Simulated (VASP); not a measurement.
# LiTlS2 (P-4m2) in VASP: a series of runs

Aim: see how the results for LiTlS2 move with the level of theory and the settings. Levels: PBE, r2SCAN. Tasks: G0W0 quasiparticle levels.

Program: VASP 6.6.1. These are calculated values, not measurements. Logs are shortened: lines on timing, memory, paths and dates and some standing lists are left out, and cuts for length are marked.

## (1) The cell of the first run

The structure is tetragonal, space group P-4m2 (No. 115). Conventional cell: a = 4.067 Å, b = 4.067 Å, c = 5.719 Å, α = 90.00°, β = 90.00°, γ = 90.00°. Within 3.2 Å of Li (site symmetry -4m2) lie 4 S at 2.42 Å. S (site symmetry 2mm) has 2 Li at 2.42 Å and 2 Tl at 2.55 Å within 3.2 Å. Tl (site symmetry -4m2) has 4 S at 2.55 Å within 3.4 Å.

## (2) G0W0 quasiparticle levels, PBE

POSCAR reads:

```
LiTlS2
1.0
    4.0667718535      0.0000000000      0.0000000000
    0.0000000000      4.0667718535      0.0000000000
    0.0000000000      0.0000000000      5.7187778076
Li S Tl
1 2 1
Direct
    0.0000000000      0.0000000000      0.0000000000
    0.0000000000      0.5000000000      0.2309016898
    0.5000000000      0.0000000000      0.7690983102
    0.5000000000      0.5000000000      0.5000000000
```

INCAR.step1 reads:

```
SYSTEM = LiTlS2
  PREC = Accurate
  ENCUT = 500
  EDIFF = 1E-8
  ISMEAR = 0
  SIGMA = 0.01
  LREAL = .FALSE.
  LASPH = .TRUE.
  NELM = 60
  ALGO = Normal
  LWAVE = .TRUE.
  LCHARG = .FALSE.
  GGA = PE
```

INCAR.step2 reads:

```
SYSTEM = LiTlS2
  PREC = Accurate
  ENCUT = 500
  EDIFF = 1E-8
  ISMEAR = 0
  SIGMA = 0.01
  LREAL = .FALSE.
  LASPH = .TRUE.
  NELM = 1
  ALGO = Exact
  LWAVE = .TRUE.
  LCHARG = .FALSE.
  GGA = PE
  NBANDS = 369
  LOPTICS = .TRUE.
  ISTART = 1
```

INCAR.step3 reads:

```
SYSTEM = LiTlS2
  PREC = Accurate
  ENCUT = 500
  EDIFF = 1E-8
  ISMEAR = 0
  SIGMA = 0.01
  LREAL = .FALSE.
  LASPH = .TRUE.
  ALGO = EVGW0
  LWAVE = .FALSE.
  LCHARG = .FALSE.
  GGA = PE
  NELMGW = 1
  NBANDS = 369
  ENCUTGW = 140.0
  NOMEGA = 48
  PRECFOCK = Fast
  ISTART = 1
  NBANDSGW = 22
```

KPOINTS reads:

```
Automatic mesh
0
G
  4 4 2
  0 0 0
```

Potentials or basis: VASP PAW PBE potentials, release 64 (Li_GW, S_GW, Tl_d_GW).

Command:

```
$ cat potpaw_PBE.64/Li_GW/POTCAR potpaw_PBE.64/S_GW/POTCAR potpaw_PBE.64/Tl_d_GW/POTCAR > POTCAR
$ cp INCAR.step1 INCAR
$ mpirun -np 1 vasp_std > vasp.out
$ cp INCAR.step2 INCAR
$ mpirun -np 1 vasp_std > vasp.out
$ cp INCAR.step3 INCAR
$ mpirun -np 1 vasp_std > vasp.out
```

OUTCAR:

```text
SYSTEM = LiTlS2
   PREC = Accurate
   ENCUT = 500
   EDIFF = 1E-8
   ISMEAR = 0
   LREAL = .FALSE.
   LASPH = .TRUE.
   GGA = PE
   NELMGW = 1
   ENCUTGW = 140.0
   PRECFOCK = Fast
   ISTART = 1

 ion  position               nearest neighbor table
   1  0.000  0.000  0.000-   2 2.42   3 2.42   2 2.42   3 2.42
   2  0.000  0.500  0.231-   1 2.42   1 2.42   4 2.55   4 2.55
   3  0.500  0.000  0.769-   1 2.42   1 2.42   4 2.55   4 2.55
   4  0.500  0.500  0.500-   2 2.55   3 2.55   3 2.55   2 2.55

  LATTYP: Found a simple tetragonal cell.
 ALAT       =     4.0667718535
 C/A-ratio  =     1.4062204652

  Lattice vectors:

 A1 = (   4.0667718535,   0.0000000000,   0.0000000000)
 A2 = (   0.0000000000,   4.0667718535,   0.0000000000)
 A3 = (   0.0000000000,   0.0000000000,   5.7187778076)

Analysis of symmetry for initial positions (statically):
=====================================================================
 Subroutine PRICEL returns:
 Original cell was already a primitive cell.

 Routine SETGRP: Setting up the symmetry group for a
 simple tetragonal supercell.

 Subroutine GETGRP returns: Found  8 space group operations
 (whereof  8 operations were pure point group operations)
 out of a pool of 16 trial point group operations.

The static configuration has the point symmetry D_2d.

Analysis of symmetry for dynamics (positions and initial velocities):
=====================================================================
 Subroutine PRICEL returns:
 Original cell was already a primitive cell.

 Routine SETGRP: Setting up the symmetry group for a
 simple tetragonal supercell.

 Subroutine GETGRP returns: Found  8 space group operations
 (whereof  8 operations were pure point group operations)
 out of a pool of 16 trial point group operations.

The dynamic configuration has the point symmetry D_2d.

 Subroutine INISYM returns: Found  8 space group operations
 (whereof  8 operations are pure point group operations),
 and found     1 'primitive' translations

----------------------------------------------------------------------------------------

                                     Primitive cell

  volume of cell :      94.5808

  direct lattice vectors                    reciprocal lattice vectors
     4.066771853  0.000000000  0.000000000     0.245895279  0.000000000  0.000000000
     0.000000000  4.066771853  0.000000000     0.000000000  0.245895279  0.000000000
     0.000000000  0.000000000  5.718777808     0.000000000  0.000000000  0.174862538

  length of vectors
     4.066771853  4.066771853  5.718777808     0.245895279  0.245895279  0.174862538

  position of ions in fractional coordinates (direct lattice)
     0.000000000  0.000000000  0.000000000
     0.000000000  0.500000000  0.230901690
     0.500000000  0.000000000  0.769098310
     0.500000000  0.500000000  0.500000000

  ion indices of the primitive-cell ions
   primitive index   ion index
                 1           1
                 2           2
                 3           3
                 4           4

----------------------------------------------------------------------------------------

 KPOINTS: Automatic mesh

Automatic generation of k-mesh.
 Grid dimensions read from file:
 generate k-points for:    4    4    2

 Generating k-lattice:

  Cartesian coordinates                     Fractional coordinates (reciprocal lattice)
     0.061473820  0.000000000  0.000000000     0.250000000  0.000000000  0.000000000
     0.000000000  0.061473820  0.000000000     0.000000000  0.250000000  0.000000000
     0.000000000  0.000000000  0.087431269     0.000000000  0.000000000  0.500000000

  Length of vectors
     0.061473820  0.061473820  0.087431269

  Shift w.r.t. Gamma in fractional coordinates (k-lattice)
     0.000000000  0.000000000  0.000000000

 Subroutine IBZKPT returns following result:
 ===========================================

 Found     12 irreducible k-points:

 Following reciprocal coordinates:
            Coordinates               Weight
  0.000000  0.000000  0.000000      1.000000
  0.250000  0.000000  0.000000      4.000000
  0.500000  0.000000  0.000000      2.000000
  0.250000  0.250000  0.000000      4.000000
  0.500000  0.250000  0.000000      4.000000
  0.500000  0.500000  0.000000      1.000000
  0.000000  0.000000  0.500000      1.000000
  0.250000  0.000000  0.500000      4.000000
  0.500000  0.000000  0.500000      2.000000
  0.250000  0.250000  0.500000      4.000000
  0.500000  0.250000  0.500000      4.000000
  0.500000  0.500000  0.500000      1.000000
   k-points           NKPTS =     12   k-points in BZ     NKDIM =     32   number of bands    NBANDS=    369
   number of dos      NEDOS =    301   number of ions     NIONS =      4
   total plane-waves  NPLWV =  37800
   dimension x,y,z NGX =    30 NGY =   30 NGZ =   42
   dimension x,y,z NGXF=    60 NGYF=   60 NGZF=   84
   ions per type =               1   2   1
   NGX,Y,Z   is equivalent  to a cutoff of  12.26, 12.26, 12.21 a.u.
   NGXF,Y,Z  is equivalent  to a cutoff of  24.53, 24.53, 24.42 a.u.
 SYSTEM =  LiTlS2
   PREC   = accura    normal or accurate (medium, high low for compatibility)
   ISTART =      1    job   : 0-new  1-cont  2-samecut
   ICHARG =      0    charge: 1-file 2-atom 10-const
   ISPIN  =      1    spin polarized calculation?
   LNONCOLLINEAR =      F non collinear calculations
   LSORBIT =      F    spin-orbit coupling
   LASPH  =      T    aspherical Exc in radial PAW
   ENCUT  =  500.0 eV  36.75 Ry    6.06 a.u.   7.41  7.41 10.43*2*pi/ulx,y,z
   NELM   =     60;   NELMIN=  2; NELMDL=  0     # of ELM steps
   EDIFF  = 0.1E-07   stopping-criterion for ELM
   LREAL  =      F    real-space projection
   EDIFFG = 0.1E-06   stopping-criterion for IOM
   NSW    =      0    number of steps for IOM
   IBRION =     -1    ionic relax: 0-MD 1-quasi-New 2-CG
   NFREE  =      0    steps in history (QN), initial steepest desc. (CG)
   ISIF   =      0    stress and relaxation
   ISYM   =      3    0-nonsym 1-usesym 2-fastsym
   POTIM  = 0.5000    time-step for ionic-motion
   TEBEG  =    0.0;   TEEND  =   0.0 temperature during run
   PSTRESS=    0.0 pullay stress
   NELECT =      28.0000    total number of electrons
   NUPDOWN=      -1.0000    fix difference up-down
   EMIN   =  10.00;   EMAX   =-10.00  energy-range for DOS
   EFERMI =   0.00;   METHOD = LEGACY
   ISMEAR =     0;   SIGMA  =   0.01  broadening in eV -4-tet -1-fermi 0-gaus
   EFERMI_NEDOS =   21; number of points for ismear=-14 and -15
   IALGO  =     38    algorithm
   IMIX   =      4    mixing-type and parameters
     AMIX     =   0.40;   BMIX     =  1.00
     AMIX_MAG =   1.60;   BMIX_MAG =  1.00
  volume/ion in A,a.u.               =      23.65       159.57
  Fermi-wavevector in a.u.,A,eV,Ry     =   1.091088  2.061858 16.197377  1.190474
  Thomas-Fermi vector in A             =   2.227326
   LORBIT       =      0    0 simple, 1 ext, 2 COOP (PROOUT), +10 PAW based schemes
   GGA     = PE    functional components
   LHFCALC =     T    Hartree Fock is set to
   PRECFOCK=fast      Normal, Fast or Accurate (Low or Medium for compatibility)
   ENCUT4O =  -1.0   cutoff for four orbital integrals eV
   NKREDX  =     1    reduce k-point grid by
   NKREDY  =     1    reduce k-point grid by
   NKREDZ  =     1    reduce k-point grid by
   AEXX    =    1.0000 exact exchange contribution
   HFSCREEN=    0.0000 screening length (either q_TF or 0.3 A-1)
   HFSCREENC=   0.0000 screening length for correlation (either q_TF or 0.3 A-1)
   ENCUTFOCK=  -1.0 apply spherical cutoff to Coloumb kernel
   IVDW    =     0    specifies the selected vdW correction
   LEPSILON=     F    determine dielectric tensor
   LRPA    =     F    only Hartree local field effects (RPA)
   LRPAFORCE           =     F    calculate RPA forces
   ENCUTGW             = 140.0    cutoff for response function in eV
   ENCUTGWSOFT         = 112.0    soft cutoff for Coulomb kernel in GW response function in eV
   ENCUTLF             =  -1.0    cutoff for local field effects
   NELMGW              =     1    number of iterations in solving QP/BSE equation
   NELMHF              =     1    number of iterations in the inner HF iteration
   NKREDLFX            =     1    NKREDLFY  =   1   NKREDLFZ  =   1
 non-spin polarized calculation
 Gauss-broadening in eV      SIGMA  =   0.01
  energy-cutoff  :      500.00
  volume of cell :       94.58
 maximum number of plane-waves:      2429
 NGX is ok and might be reduce to    30
  NGX = 16; NGY = 16; NGZ = 24
   NGX = 15   NGY = 15   NGZ = 21
 maximum number of plane-waves:       380

 QP shifts <psi_nk| G(iteration)W_0 |psi_nk>: iteration 1
 for sc-GW calculations column KS-energies equals QP-energies in previous step
 and V_xc(KS)=  KS-energies - (<T + V_ion + V_H > + <T+V_H+V_ion>^1  + <V_x>^1)

 k-point   1 :       0.0000    0.0000    0.0000
  band No.  KS-energies  QP-energies   sigma(KS)   V_xc(KS)     V^pw_x(r,r')   Z            occupation Imag(sigma)

      1    -124.9210    -136.8485     -27.2786     -11.8437     -34.6761       0.7728       2.0000       1.5410
      2     -11.3835     -13.0385     -15.0981     -12.9627     -20.8006       0.7750       2.0000       2.3936
      3     -11.1022     -13.0721     -17.0910     -14.5354     -22.3524       0.7708       2.0000       1.8717
      4      -9.7784     -12.4799     -19.6641     -16.2571     -23.8388       0.7929       2.0000       1.0382
      5      -9.7784     -12.4799     -19.6641     -16.2571     -23.8388       0.7929       2.0000       1.0382
      6      -9.6454     -12.3366     -19.5958     -16.1911     -23.6720       0.7904       2.0000       0.9625
[... 14 lines left out ...]
     21      10.6373      11.4650      -8.5473      -9.5345      -4.2422       0.8386       0.0000      -0.9362
     22      12.0851      13.2413      -8.3750      -9.7528      -3.7394       0.8392       0.0000      -1.0956

 k-point   2 :       0.2500    0.0000    0.0000
  band No.  KS-energies  QP-energies   sigma(KS)   V_xc(KS)     V^pw_x(r,r')   Z            occupation Imag(sigma)

      1    -124.9209    -136.8906     -27.2786     -11.8433     -34.6761       0.7755       2.0000       1.5411
      2     -11.2831     -13.0077     -15.6460     -13.4161     -21.2436       0.7734       2.0000       2.2552
      3     -11.1098     -13.0599     -17.0030     -14.4737     -22.2934       0.7710       2.0000       1.8988
      4      -9.7730     -12.4757     -19.6718     -16.2649     -23.8458       0.7933       2.0000       1.0368
      5      -9.6815     -12.3415     -19.4203     -16.0615     -23.5697       0.7920       2.0000       1.0429
      6      -9.5461     -12.1926     -19.4262     -16.0917     -23.5636       0.7937       2.0000       1.0335
[... 14 lines left out ...]
     21      10.1564      10.9929      -8.3240      -9.3255      -4.1558       0.8353       0.0000      -0.8490
     22      10.4198      11.4496      -7.9425      -9.1753      -3.7669       0.8353       0.0000      -0.8456

 k-point   3 :       0.5000    0.0000    0.0000
  band No.  KS-energies  QP-energies   sigma(KS)   V_xc(KS)     V^pw_x(r,r')   Z            occupation Imag(sigma)

      1    -124.9209    -136.8959     -27.2784     -11.8433     -34.6759       0.7758       2.0000       1.5412
      2     -11.1861     -13.1322     -16.9111     -14.3910     -22.2606       0.7723       2.0000       1.9478
      3     -11.1347     -12.9348     -16.2495     -13.9158     -21.6872       0.7714       2.0000       2.0759
      4      -9.7675     -12.4705     -19.6796     -16.2729     -23.8524       0.7934       2.0000       1.0353
      5      -9.6428     -12.3150     -19.5150     -16.1379     -23.6232       0.7913       2.0000       0.9978
      6      -9.5490     -12.2652     -19.7321     -16.3075     -23.8180       0.7931       2.0000       0.9527
[... 14 lines left out ...]
     21       9.4005      10.3388      -7.3388      -8.4612      -3.4231       0.8359       0.0000      -0.7392
     22       9.8499      10.7360      -7.9137      -8.9800      -3.8481       0.8310       0.0000      -0.7953
[... 186 lines left out ...]
      1    -124.9209    -136.8615     -27.2783     -11.8434     -34.6758       0.7736       2.0000       1.5412
      2     -11.1649     -13.1193     -16.9786     -14.4464     -22.3069       0.7718       2.0000       1.9252
      3     -11.1128     -12.9913     -16.7089     -14.2696     -22.0783       0.7701       2.0000       1.9800
      4      -9.7038     -12.4071     -19.7004     -16.2927     -23.8463       0.7933       2.0000       1.0163
      5      -9.5874     -12.2985     -19.6652     -16.2411     -23.7556       0.7918       2.0000       0.9620
      6      -9.5765     -12.2730     -19.6798     -16.2824     -23.7657       0.7937       2.0000       0.9657
[... 14 lines left out ...]
     21       9.6596      10.5048      -7.7484      -8.7570      -3.8582       0.8380       0.0000      -0.7432
     22      10.4383      11.3934      -8.1401      -9.2890      -4.0009       0.8313       0.0000      -0.8385

 k-point  12 :       0.5000    0.5000    0.5000
  band No.  KS-energies  QP-energies   sigma(KS)   V_xc(KS)     V^pw_x(r,r')   Z            occupation Imag(sigma)

      1    -124.9210    -136.8445     -27.2781     -11.8436     -34.6756       0.7725       2.0000       1.5413
      2     -11.1286     -13.0843     -17.0488     -14.5130     -22.3553       0.7712       2.0000       1.9019
      3     -11.1286     -13.0843     -17.0488     -14.5130     -22.3553       0.7712       2.0000       1.9019
      4      -9.6246     -12.3319     -19.6025     -16.1792     -23.6978       0.7908       2.0000       0.9712
      5      -9.6035     -12.3098     -19.8211     -16.4113     -23.9510       0.7937       2.0000       0.9991
      6      -9.5534     -12.2572     -19.7225     -16.3177     -23.8000       0.7941       2.0000       0.9567
[... 14 lines left out ...]
     21       9.0857       9.7427      -7.7911      -8.5728      -4.0729       0.8405       0.0000      -0.6684
     22      10.4835      11.5160      -8.1815      -9.4261      -4.0285       0.8296       0.0000      -0.8296
```

Wall time 45 min (1 thread of Intel Xeon 8259CL, shared host); peak memory 1.8 GiB.

Results:

```
Quasiparticle gap                                   : 2.46 eV
Least direct quasiparticle gap                      : 2.46 eV
Band gap of the starting levels on the mesh         : 0.92 eV
Least direct gap of the starting levels on the mesh : 0.92 eV
```

Caveat: the k points lie up to 0.55 Å⁻¹ apart; screening cutoff and mesh are small and nothing is extrapolated, so the quasiparticle values aren't converged; spin-orbit coupling is left out, which moves the levels of the heavy elements.

## (3) G0W0 quasiparticle levels, r2SCAN

POSCAR is that of step 2.

INCAR.step1 reads:

```
SYSTEM = LiTlS2
  PREC = Accurate
  ENCUT = 500
  EDIFF = 1E-8
  ISMEAR = 0
  SIGMA = 0.01
  LREAL = .False.
  LASPH = .True.
  NELM = 100
  ALGO = Normal
  LWAVE = .True.
  LCHARG = .False.
  METAGGA = R2SCAN
  LMIXTAU = .True.
```

INCAR.step2 reads:

```
SYSTEM = LiTlS2
  PREC = Accurate
  ENCUT = 500
  EDIFF = 1E-8
  ISMEAR = 0
  SIGMA = 0.01
  LREAL = .False.
  LASPH = .True.
  NELM = 1
  ALGO = Exact
  LWAVE = .True.
  LCHARG = .False.
  METAGGA = R2SCAN
  LMIXTAU = .True.
  NBANDS = 369
  LOPTICS = .True.
  ISTART = 1
```

INCAR.step3 reads:

```
SYSTEM = LiTlS2
  PREC = Accurate
  ENCUT = 500
  EDIFF = 1E-8
  ISMEAR = 0
  SIGMA = 0.01
  LREAL = .False.
  LASPH = .True.
  ALGO = EVGW0
  LWAVE = .False.
  LCHARG = .False.
  METAGGA = R2SCAN
  LMIXTAU = .True.
  NELMGW = 1
  NBANDS = 369
  ENCUTGW = 140.0
  NOMEGA = 48
  PRECFOCK = Fast
  ISTART = 1
  NBANDSGW = 22
```

KPOINTS reads:

```
Automatic mesh
0
Gamma
  4 4 2
  0 0 0
```

Potentials or basis: VASP PAW PBE potentials, release 64 (Li_GW, S_GW, Tl_d_GW).

Command:

```
$ cat potpaw_PBE.64/Li_GW/POTCAR potpaw_PBE.64/S_GW/POTCAR potpaw_PBE.64/Tl_d_GW/POTCAR > POTCAR
$ cp INCAR.step1 INCAR
$ mpirun -np 1 vasp_std > vasp.out
$ cp INCAR.step2 INCAR
$ mpirun -np 1 vasp_std > vasp.out
$ cp INCAR.step3 INCAR
$ mpirun -np 1 vasp_std > vasp.out
```

OUTCAR:

```text
SYSTEM = LiTlS2
   PREC = Accurate
   ENCUT = 500
   EDIFF = 1E-8
   ISMEAR = 0
   LREAL = .False.
   LASPH = .True.
   METAGGA = R2SCAN
   NELMGW = 1
   ENCUTGW = 140.0
   PRECFOCK = Fast
   ISTART = 1

 ion  position               nearest neighbor table
   1  0.000  0.000  0.000-   2 2.42   3 2.42   2 2.42   3 2.42
   2  0.000  0.500  0.231-   1 2.42   1 2.42   4 2.55   4 2.55
   3  0.500  0.000  0.769-   1 2.42   1 2.42   4 2.55   4 2.55
   4  0.500  0.500  0.500-   2 2.55   3 2.55   3 2.55   2 2.55

  LATTYP: Found a simple tetragonal cell.
 ALAT       =     4.0667718535
 C/A-ratio  =     1.4062204652

  Lattice vectors:

 A1 = (   4.0667718535,   0.0000000000,   0.0000000000)
[... 157 lines left out ...]
   LEPSILON=     F    determine dielectric tensor
   LRPA    =     F    only Hartree local field effects (RPA)
   LRPAFORCE           =     F    calculate RPA forces
   ENCUTGW             = 140.0    cutoff for response function in eV
   ENCUTGWSOFT         = 112.0    soft cutoff for Coulomb kernel in GW response function in eV
   ENCUTLF             =  -1.0    cutoff for local field effects
   NELMGW              =     1    number of iterations in solving QP/BSE equation
   NELMHF              =     1    number of iterations in the inner HF iteration
   NKREDLFX            =     1    NKREDLFY  =   1   NKREDLFZ  =   1
 non-spin polarized calculation
 Gauss-broadening in eV      SIGMA  =   0.01
  energy-cutoff  :      500.00
  volume of cell :       94.58
 maximum number of plane-waves:      2429
 NGX is ok and might be reduce to    30
  NGX = 16; NGY = 16; NGZ = 24
   NGX = 15   NGY = 15   NGZ = 21
 maximum number of plane-waves:       380

 QP shifts <psi_nk| G(iteration)W_0 |psi_nk>: iteration 1
 for sc-GW calculations column KS-energies equals QP-energies in previous step
 and V_xc(KS)=  KS-energies - (<T + V_ion + V_H > + <T+V_H+V_ion>^1  + <V_x>^1)

 k-point   1 :       0.0000    0.0000    0.0000
  band No.  KS-energies  QP-energies   sigma(KS)   V_xc(KS)     V^pw_x(r,r')   Z            occupation Imag(sigma)

      1    -127.6761    -137.5228     -27.4375     -14.8102     -34.6823       0.7798       2.0000       1.4852
      2     -12.1873     -13.2842     -15.1471     -13.7487     -20.7868       0.7844       2.0000       2.3700
      3     -11.8856     -13.2846     -17.0771     -15.2819     -22.2966       0.7794       2.0000       1.8686
      4     -10.4342     -12.6368     -19.7762     -17.0225     -23.8921       0.7999       2.0000       1.0143
      5     -10.4342     -12.6368     -19.7762     -17.0225     -23.8921       0.7999       2.0000       1.0143
      6     -10.2780     -12.4931     -19.7250     -16.9487     -23.7469       0.7979       2.0000       0.9372
[... 300 lines left out ...]
     21       9.2579       9.8435      -7.6639      -8.3547      -4.0378       0.8476       0.0000      -0.6438
     22      10.9112      11.6875      -8.0658      -8.9916      -4.0198       0.8384       0.0000      -0.7975
```

Run time: 62 min. Hardware: 1 thread of Intel Xeon 8259CL, shared host; peak memory 1.8 GiB.

What came out:

| Quantity | Value |
| --- | --- |
| Quasiparticle gap | 2.65 eV |
| Least direct quasiparticle gap | 2.65 eV |
| Band gap of the starting levels on the mesh | 1.20 eV |
| Least direct gap of the starting levels on the mesh | 1.20 eV |

Caveat: the k points lie up to 0.55 Å⁻¹ apart; screening cutoff and mesh are small and nothing is extrapolated, so the quasiparticle values aren't converged; spin-orbit coupling is left out, which moves the levels of the heavy elements.

Checking the settings:

There is a warning in the output of the VASP runs behind these results:

```
Automatic setting of frequency mesh for GW failed. Frequency mesh
properly not suitable for determining QP energies. Consider
increasing number of kpoints.
```

The frequency grid is too coarse. The warning speaks of k-points, but it appears when OMEGAMAX/NOMEGA is more than about half the Kohn–Sham gap, and a denser frequency grid ends it on the same k mesh.

The runs in the next table were repeated with the change shown and all else as before, and then once more to test whether that is enough. The warning no longer appears.

| run | change | quantity | first run | second run | third run |
| --- | --- | --- | --- | --- | --- |
| LiTlS2, PBE, 4×4×2 mesh | NOMEGA 48 → 96, OMEGAMAX default → 30, then NOMEGA 192 | quasiparticle gap (eV) | 2.46 | 1.74 | 1.69 |
| LiTlS2, r2SCAN, 4×4×2 mesh | NOMEGA 48 → 96, OMEGAMAX default → 30, then NOMEGA 192 | quasiparticle gap (eV) | 2.65 | 1.97 | 1.94 |

The first change moves the values by up to 0.72 eV, and the next by up to 0.05 eV, which is a guide to the uncertainty that this setting still leaves. The k mesh, the bands and the response cutoff are unchanged, so this says nothing about their convergence.

All runs used VASP 6.6.1, the later ones in a build with local bug fixes that don't change this comparison. The second runs took 24 min to 28 min each on one core of an Intel Xeon, on a shared host.
